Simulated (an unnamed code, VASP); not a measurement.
## Cross-check of TePb between VASP and the unnamed code

Wanted: the spread between two codes on one cell, functional and k mesh.

Calculated with the unnamed code; plane waves, with VASP 6.6.1 beside it; G0W0 gap at PBE.

### Step 1. The starting structure

Symmetry: Fm-3m, No. 225, cubic system. The conventional cell has a = 6.462 Å, b = 6.462 Å, c = 6.462 Å, α = 90.00°, β = 90.00°, γ = 90.00°. Te has 6 Pb at 3.23 Å nearest. Nearest to Pb lie 6 Te at 3.23 Å. Farther neighbours and most contacts between anions are not listed.

As a file:

```cif
data_structure
_symmetry_space_group_name_H-M 'P 1'
_symmetry_Int_Tables_number 1
_cell_length_a 4.5693
_cell_length_b 4.5693
_cell_length_c 4.5693
_cell_angle_alpha 60.000
_cell_angle_beta 60.000
_cell_angle_gamma 60.000
_cell_volume 67.46
loop_
_atom_site_label
_atom_site_type_symbol
_atom_site_fract_x
_atom_site_fract_y
_atom_site_fract_z
_atom_site_occupancy
Te1 Te 0.50000 0.50000 0.50000 1
Pb2 Pb 0.00000 0.00000 0.00000 1
```

### Step 2. VASP: G0W0 gap, PBE

Quasiparticle shifts depend on high empty states and on the cores, so they are the hardest test of two PAW sets.

Lines of VASP's logs that name or quote its potential files are left out.

The run reads the wave functions of an earlier VASP run, which isn't shown here.

File INCAR:

```
SYSTEM = TePb
PREC = Accurate
ENCUT = 300
ISMEAR = 0
SIGMA = 0.01
LREAL = .FALSE.
GGA = PE
NBANDS = 160
ALGO = EVGW0
NELMGW = 1
ENCUTGW = 100
NOMEGA = 48
PRECFOCK = Fast
NBANDSGW = 24
LWAVE = .TRUE.
LCHARG = .FALSE.
```

File POSCAR:

```
TePb
1.0
    0.0000000000      3.2310000000      3.2310000000
    3.2310000000      0.0000000000      3.2310000000
    3.2310000000      3.2310000000      0.0000000000
Te Pb
1 1
Direct
    0.5000000000      0.5000000000      0.5000000000
    0.0000000000      0.0000000000      0.0000000000
```

File KPOINTS:

```
Automatic mesh
0
Gamma
6 6 6
0 0 0
```

Potentials, in the order of the species: Te_GW and Pb_d_GW (PBE family, release 64).

Run with:

```
> mpirun -np 8 vasp_std
```

Numbers of over 12 decimals in the logs are rounded to 6 here.

Log:

```text
[banner, memory and clock lines left out]
running    8 mpi-ranks, on    1 nodes
 distrk:  each k-point on    8 cores,    1 groups
 distr:  one band on    1 cores,    8 groups

 POSCAR found type information on POSCAR TePb
 POSCAR found :  2 types and       2 ions
|                                                                             |
|           W    W    AA    RRRRR   N    N  II  N    N   GGGG   !!!           |
|           W    W   A  A   R    R  NN   N  II  NN   N  G    G  !!!           |
|           W    W  A    A  R    R  N N  N  II  N N  N  G       !!!           |
|           W WW W  AAAAAA  RRRRR   N  N N  II  N  N N  G  GGG   !            |
|           WW  WW  A    A  R   R   N   NN  II  N   NN  G    G                |
|           W    W  A    A  R    R  N    N  II  N    N   GGGG   !!!           |
|                                                                             |
|     For optimal performance we recommend to set                             |
|       NCORE = 2 up to number-of-cores-per-socket                            |
|     NCORE specifies how many cores store one orbital (NPAR=cpu/NCORE).      |
|     This setting can greatly improve the performance of VASP for DFT.       |
|     The default, NCORE=1 might be grossly inefficient on modern             |
|     multi-core architectures or massively parallel machines. Do your [...]  |
|     Unfortunately you need to use the default for GW and RPA                |
|     calculations (for HF NCORE is supported but not extensively tested      |
|     yet).                                                                   |
|                                                                             |

|                                                                             |
|           W    W    AA    RRRRR   N    N  II  N    N   GGGG   !!!           |
|           W    W   A  A   R    R  NN   N  II  NN   N  G    G  !!!           |
|           W    W  A    A  R    R  N N  N  II  N N  N  G       !!!           |
|           W WW W  AAAAAA  RRRRR   N  N N  II  N  N N  G  GGG   !            |
|           WW  WW  A    A  R   R   N   NN  II  N   NN  G    G                |
|           W    W  A    A  R    R  N    N  II  N    N   GGGG   !!!           |
|                                                                             |
|     The default for ENCUTGWSOFT is different in this version of VASP.       |
|     please manually set ENCUTGWSOFT =100 in the INCAR file.                 |
|                                                                             |

 LDA part: xc-table for (Slater+PW92), standard interpolation
 found WAVECAR, reading the header
 POSCAR, INCAR and KPOINTS ok, starting setup
 FFT: planning ... GRIDC
 FFT: planning ... GRID_SOFT
 FFT: planning ... GRID
 reading WAVECAR
 the WAVECAR file was read successfully
 initial charge from wavefunction

 The Fermi energy was updated, please check that it is located mid-gap
 values below the HOMO (VB) or above the LUMO (CB) will cause erroneous energies
 E-fermi :   4.4043

 calculate exact exchange contribution
 the WAVEDER file was read successfully
|                                                                             |
|           W    W    AA    RRRRR   N    N  II  N    N   GGGG   !!!           |
|           W    W   A  A   R    R  NN   N  II  NN   N  G    G  !!!           |
|           W    W  A    A  R    R  N N  N  II  N N  N  G       !!!           |
|           W WW W  AAAAAA  RRRRR   N  N N  II  N  N N  G  GGG   !            |
|           WW  WW  A    A  R   R   N   NN  II  N   NN  G    G                |
|           W    W  A    A  R    R  N    N  II  N    N   GGGG   !!!           |
|                                                                             |
|     Automatic setting of frequency mesh for GW failed. Frequency mesh       |
|     properly not suitable for determining QP energies. Consider             |
|     increasing number of kpoints.                                           |
|                                                                             |

energies w=
    0.000    0.000    1.971    0.000    3.936    0.000    5.886    0.000
    7.815    0.000    9.720    0.000   11.595    0.000   13.439    0.000
   15.251    0.000   17.030    0.000   18.779    0.000   20.500    0.000
   22.195    0.000   23.868    0.000   25.524    0.000   27.167    0.000
   28.804    0.000   30.438    0.000   32.078    0.000   33.728    0.000
   35.396    0.000   37.090    0.000   38.818    0.000   40.588    0.000
   42.412    0.000   44.301    0.000   46.266    0.000   48.324    0.000
   50.491    0.000   52.787    0.000   55.236    0.000   57.865    0.000
   60.709    0.000   63.809    0.000   67.215    0.000   70.992    0.000
   75.220    0.000   80.004    0.000   85.477    0.000   91.822    0.000
   99.284    0.000  108.207    0.000  119.084    0.000  132.650    0.000
  150.052    0.000  173.178    0.000  205.376    0.000  253.191    0.000
 responsefunction array rank=     176
 LDA part: xc-table for (Slater+PW92), standard interpolation

 allocating   6 responsefunctions rank=   176
 shmem allocating  48 responsefunctions rank=   176
 response function shared by NCSHMEM nodes    1
 Doing            6  frequencies on each core in blocks of           48
NQ=   1    0.0000    0.0000    0.0000,
|.........|.........|.........|.........|.........|.........|.........|.........
 performed        830000 updates of chi_q(r,r)
 total number of BLAS operations        189.86 Gflops
NQ=   2    0.1667    0.0000    0.0000,
|.........|.........|.........|.........|.........|.........|.........|.........
 performed       2367000 updates of chi_q(r,r)
 total number of BLAS operations        477.79 Gflops
NQ=   3    0.3333    0.0000    0.0000,
|.........|.........|.........|.........|.........|.........|.........|.........
 performed       3904000 updates of chi_q(r,r)
 total number of BLAS operations        765.71 Gflops
NQ=   4    0.5000    0.0000    0.0000,
|.........|.........|.........|.........|.........|.........|.........|.........
 performed       5057000 updates of chi_q(r,r)
 total number of BLAS operations        990.28 Gflops
NQ=   5    0.1667    0.1667    0.0000,
|.........|.........|.........|.........|.........|.........|.........|.........
 performed       6417000 updates of chi_q(r,r)
 total number of BLAS operations       1245.13 Gflops
NQ=   6    0.3333    0.1667    0.0000,
|.........|.........|.........|.........|.........|.........|.........|.........
 performed       8599000 updates of chi_q(r,r)
 total number of BLAS operations       1648.55 Gflops
NQ=   7    0.5000    0.1667    0.0000,
|.........|.........|.........|.........|.........|.........|.........|.........
 performed      10781000 updates of chi_q(r,r)
 total number of BLAS operations       2084.44 Gflops
NQ=   8   -0.3333    0.1667    0.0000,
|.........|.........|.........|.........|.........|.........|.........|.........
 performed      12963000 updates of chi_q(r,r)
 total number of BLAS operations       2493.18 Gflops
NQ=   9   -0.1667    0.1667    0.0000,
|.........|.........|.........|.........|.........|.........|.........|.........
 performed      14746000 updates of chi_q(r,r)
 total number of BLAS operations       2831.52 Gflops
NQ=  10    0.3333    0.3333    0.0000,
|.........|.........|.........|.........|.........|.........|.........|.........
 performed      16106000 updates of chi_q(r,r)
 total number of BLAS operations       3086.36 Gflops
NQ=  11    0.5000    0.3333    0.0000,
|.........|.........|.........|.........|.........|.........|.........|.........
 performed      18288000 updates of chi_q(r,r)
 total number of BLAS operations       3489.78 Gflops
NQ=  12   -0.3333    0.3333    0.0000,
|.........|.........|.........|.........|.........|.........|.........|.........
 performed      20071000 updates of chi_q(r,r)
 total number of BLAS operations       3810.76 Gflops
NQ=  13    0.5000    0.5000    0.0000,
|.........|.........|.........|.........|.........|.........|.........|.........
 performed      21132000 updates of chi_q(r,r)
 total number of BLAS operations       4001.80 Gflops
NQ=  14    0.5000    0.3333    0.1667,
|.........|.........|.........|.........|.........|.........|.........|.........
 performed      23329000 updates of chi_q(r,r)
 total number of BLAS operations       4397.44 Gflops
NQ=  15   -0.3333    0.3333    0.1667,
|.........|.........|.........|.........|.........|.........|.........|.........
 performed      25327000 updates of chi_q(r,r)
 total number of BLAS operations       4786.48 Gflops
NQ=  16   -0.3333    0.5000    0.1667,
|.........|.........|.........|.........|.........|.........|.........|.........
 performed      27110000 updates of chi_q(r,r)
 total number of BLAS operations       5107.47 Gflops
 resolving degeneracies of screened two electron integrals

 calculate QP shifts <psi_nk| G(iteration)W_0 |psi_nk>: iteration 1
 writing wavefunctions
 entering main loop
```

From OUTCAR (step 2):

```text
ion  position               nearest neighbor table
   1  0.500  0.500  0.500-   2 3.23   2 3.23   2 3.23   2 3.23   2 3.23   2 3.23
   2  0.000  0.000  0.000-   1 3.23   1 3.23   1 3.23   1 3.23   1 3.23   1 3.23

  LATTYP: Found a face centered cubic cell.
 ALAT       =     6.4620000000

 Subroutine GETGRP returns: Found 48 space group operations
 (whereof 48 operations were pure point group operations)

The static configuration has the point symmetry O_h .

 Found     16 irreducible k-points:

   k-points           NKPTS =     16   k-points in BZ     NKDIM =    216   number of bands    NBANDS=    160

   dimension x,y,z NGX =    28 NGY =   28 NGZ =   28
   dimension x,y,z NGXF=    56 NGYF=   56 NGZF=   56

   ENCUT  =  300.0 eV  22.05 Ry    4.70 a.u.   6.45  6.45  6.45*2*pi/ulx,y,z

   NELECT =      22.0000    total number of electrons

  energy-cutoff  :      300.00
  volume of cell :       67.46
      direct lattice vectors                 reciprocal lattice vectors
     0.000000000  3.231000000  3.231000000    -0.154750851  0.154750851  0.154750851
     3.231000000  0.000000000  3.231000000     0.154750851 -0.154750851  0.154750851
     3.231000000  3.231000000  0.000000000     0.154750851  0.154750851 -0.154750851

 k-points in reciprocal lattice and weights: Automatic mesh
   0.00000000  0.00000000  0.00000000       0.005
   0.16666667  0.00000000  0.00000000       0.037
   0.33333333  0.00000000  0.00000000       0.037
   0.50000000  0.00000000  0.00000000       0.019
   0.16666667  0.16666667  0.00000000       0.028
   0.33333333  0.16666667  0.00000000       0.111
   0.50000000  0.16666667  0.00000000       0.111
  -0.33333333  0.16666667  0.00000000       0.111
  -0.16666667  0.16666667  0.00000000       0.056
[...]
-0.33333333  0.33333333  0.16666667       0.111
  -0.33333333  0.50000000  0.16666667       0.056

 E-fermi :   4.4043

 QP shifts <psi_nk| G(iteration)W_0 |psi_nk>: iteration 1
 for sc-GW calculations column KS-energies equals QP-energies in previous step
 and V_xc(KS)=  KS-energies - (<T + V_ion + V_H > + <T+V_H+V_ion>^1  + <V_x>^1)
 k-point   1 :       0.0000    0.0000    0.0000
  band No.  KS-energies  QP-energies   sigma(KS)   V_xc(KS)     V^pw_x(r,r')   Z            occupation Imag(sigma)
    ...
      8      -1.5648      -2.9199     -13.7153     -12.0568     -15.2622       0.8171       2.0000       0.8215
      9       2.6902       1.8612     -11.4207     -10.3990     -12.5576       0.8114       2.0000       0.5637
     10       2.6902       1.8612     -11.4207     -10.3990     -12.5576       0.8114       2.0000       0.5637
     11       2.6902       1.8612     -11.4207     -10.3990     -12.5576       0.8114       2.0000       0.5637
     12       8.1118       8.3670      -9.4837      -9.7909      -5.7921       0.8306       0.0000      -0.8080
     13       8.1118       8.3670      -9.4837      -9.7909      -5.7921       0.8306       0.0000      -0.8080
     14       8.1118       8.3670      -9.4837      -9.7909      -5.7921       0.8306       0.0000      -0.8080
     15       9.8617      10.0218      -7.6446      -7.8367      -3.8967       0.8335       0.0000      -0.7439
    ...

 k-point   2 :       0.1667    0.0000    0.0000
  band No.  KS-energies  QP-energies   sigma(KS)   V_xc(KS)     V^pw_x(r,r')   Z            occupation Imag(sigma)
    ...
      8      -2.2938      -3.7591     -13.4855     -11.6913     -15.4575       0.8167       2.0000       0.9722
      9       2.7625       1.9336     -11.3830     -10.3619     -12.4547       0.8117       2.0000       0.5405
     10       2.7625       1.9336     -11.3830     -10.3619     -12.4547       0.8117       2.0000       0.5405
     11       3.0809       2.2768     -11.4951     -10.5077     -12.2288       0.8144       2.0000       0.4617
     12       6.9348       7.1050      -9.1003      -9.3057      -5.8112       0.8286       0.0000      -0.6343
     13       7.1776       7.2900      -9.4142      -9.5501      -6.1217       0.8275       0.0000      -0.6588
     14       7.1776       7.2900      -9.4142      -9.5501      -6.1217       0.8275       0.0000      -0.6588
     15       9.7110       9.9117      -7.2886      -7.5287      -3.4682       0.8356       0.0000      -0.7732
    ...

 k-point   3 :       0.3333    0.0000    0.0000
  band No.  KS-energies  QP-energies   sigma(KS)   V_xc(KS)     V^pw_x(r,r')   Z            occupation Imag(sigma)
    ...
      8      -3.6916      -5.4200     -13.2723     -11.1584     -15.8324       0.8176       2.0000       1.2206
      9       2.9778       2.1562     -11.3404     -10.3280     -12.2810       0.8116       2.0000       0.4928
     10       2.9778       2.1562     -11.3404     -10.3280     -12.2810       0.8116       2.0000       0.4928
     11       3.6582       2.8876     -11.3567     -10.4160     -11.5363       0.8192       2.0000       0.3235
     12       5.4972       5.5466      -9.0451      -9.1046      -6.2855       0.8297       0.0000      -0.4614
     13       5.8873       5.8433      -9.4115      -9.3583      -6.6087       0.8278       0.0000      -0.5000
     14       5.8873       5.8433      -9.4115      -9.3583      -6.6087       0.8278       0.0000      -0.5000
     15      10.6572      10.9783      -7.3803      -7.7639      -3.3756       0.8369       0.0000      -0.8618
    ...

 k-point   4 :       0.5000    0.0000    0.0000
  band No.  KS-energies  QP-energies   sigma(KS)   V_xc(KS)     V^pw_x(r,r')   Z            occupation Imag(sigma)
    ...
      8      -4.5558      -6.5901     -13.2674     -10.8004     -16.0059       0.8246       2.0000       1.3339
      9       3.1522       2.3320     -11.3767     -10.3651     -12.2922       0.8109       2.0000       0.4790
     10       3.1522       2.3320     -11.3767     -10.3651     -12.2922       0.8109       2.0000       0.4790
     11       4.0381       3.2064     -11.6264     -10.6108     -11.7471       0.8190       2.0000       0.3188
     12       4.7704       4.8423      -8.6711      -8.7577      -5.9907       0.8299       0.0000      -0.4432
     13       5.3058       5.2061      -9.3658      -9.2455      -6.7163       0.8281       0.0000      -0.4534
     14       5.3058       5.2061      -9.3658      -9.2455      -6.7163       0.8281       0.0000      -0.4534
     15      12.4303      12.8753      -7.3590      -7.8879      -3.0427       0.8411       0.0000      -1.0385
    ...

[... 4 further parts left out ...]
```

### Rerun on a finer frequency grid

The log of VASP's run of step 2 holds a warning that should have been acted on:

```text
 -----------------------------------------------------------------------------
|                                                                             |
|           W    W    AA    RRRRR   N    N  II  N    N   GGGG   !!!           |
|           W    W   A  A   R    R  NN   N  II  NN   N  G    G  !!!           |
|           W    W  A    A  R    R  N N  N  II  N N  N  G       !!!           |
|           W WW W  AAAAAA  RRRRR   N  N N  II  N  N N  G  GGG   !            |
|           WW  WW  A    A  R   R   N   NN  II  N   NN  G    G                |
|           W    W  A    A  R    R  N    N  II  N    N   GGGG   !!!           |
|                                                                             |
|     Automatic setting of frequency mesh for GW failed. Frequency mesh       |
|     properly not suitable for determining QP energies. Consider             |
|     increasing number of kpoints.                                           |
|                                                                             |
 -----------------------------------------------------------------------------
```

NOMEGA = 48 has to cover frequencies up to 253 eV, and near 10 eV its points are 1.88 eV apart. Its first step, 1.97 eV, is too large beside a starting gap of 0.73 eV. The warning suggests more k points, but the grid itself can be refined on the same mesh. Unless CSHIFT is set, fewer frequencies also mean a wider broadening of the response, and a wide broadening shifts the quasiparticle levels.

The cure is more frequencies, with the end of the grid's dense part (OMEGAMAX) set by hand. CSHIFT is fixed as well, or the broadening would change with every grid. After a fresh ground state and empty bands, the GW step runs with these changes:

```diff
-NOMEGA = 48
+NOMEGA = 384
+MAXMEM = 1400
+OMEGAMAX = 30
+CSHIFT = 0.2
```

MAXMEM only caps each rank's memory. Started by `mpirun -np 8 vasp_std`, it gives these band edges in OUTCAR:

```text
 k-point   4 :       0.5000    0.0000    0.0000
  band No.  KS-energies  QP-energies   sigma(KS)   V_xc(KS)     V^pw_x(r,r')   Z            occupation Imag(sigma)
    ...
     11       4.0381       3.4498     -11.3857     -10.6108     -11.7472       0.7592       2.0000       0.0240
     12       4.7704       4.5017      -9.1054      -8.7577      -5.9907       0.7729       0.0000      -0.0370
```

The series that tests it:

| run | NOMEGA | OMEGAMAX (eV) | CSHIFT (eV) | spacing near 10 eV (eV) | grid warning | gap (eV) |
| --- | --- | --- | --- | --- | --- | --- |
| first run | 48 | default | default | 1.88 | yes | 1.636 |
| the same again | 48 | default | default | 1.88 | yes | 1.636 |
| test | 192 | 30 | 0.4 | 0.30 | no | 1.067 |
| test | 192 | 30 | 0.2 | 0.30 | no | 1.052 |
| rerun | 384 | 30 | 0.2 | 0.15 | no | 1.052 |

Doubling the grid from 192 to 384 points moves the gap by under 1 meV, and the warning is gone. Halving the broadening from 0.4 to 0.2 eV moves it by 16 meV. The rerun is thus converged in the frequency integration to about 0.02 eV. Differences are taken before rounding. The first run was on 8 MPI ranks of Intel Xeon 6975P-C (Granite Rapids), shared host. The new runs used another build of VASP 6.6.1, on 8 MPI ranks of AMD EPYC (Zen 4) in a virtual machine, shared host.

The quasiparticle gap on this mesh is 1.05 eV, not 1.64 eV: the first grid put it 0.58 eV (56 %) too high. Any other number that rests on VASP's first quasiparticle levels is still that of the coarse grid. The reruns keep the bands, response cutoff and k mesh of the first, so they say nothing about convergence in those.

[end of part 1 of 2]

[Lines on the potential files, build, host, timing and source positions are cut from VASP's logs without a mark.]

[Logs are printed without paths, hosts, clocks, repeated set-up lines and the standing remarks that a program may print on its own settings, such as how far it seeks lower states.]

[Hosts, paths, dates, database ids (printed as entryN), source tags and the programs' standing remarks are cut or masked in the printed files.]
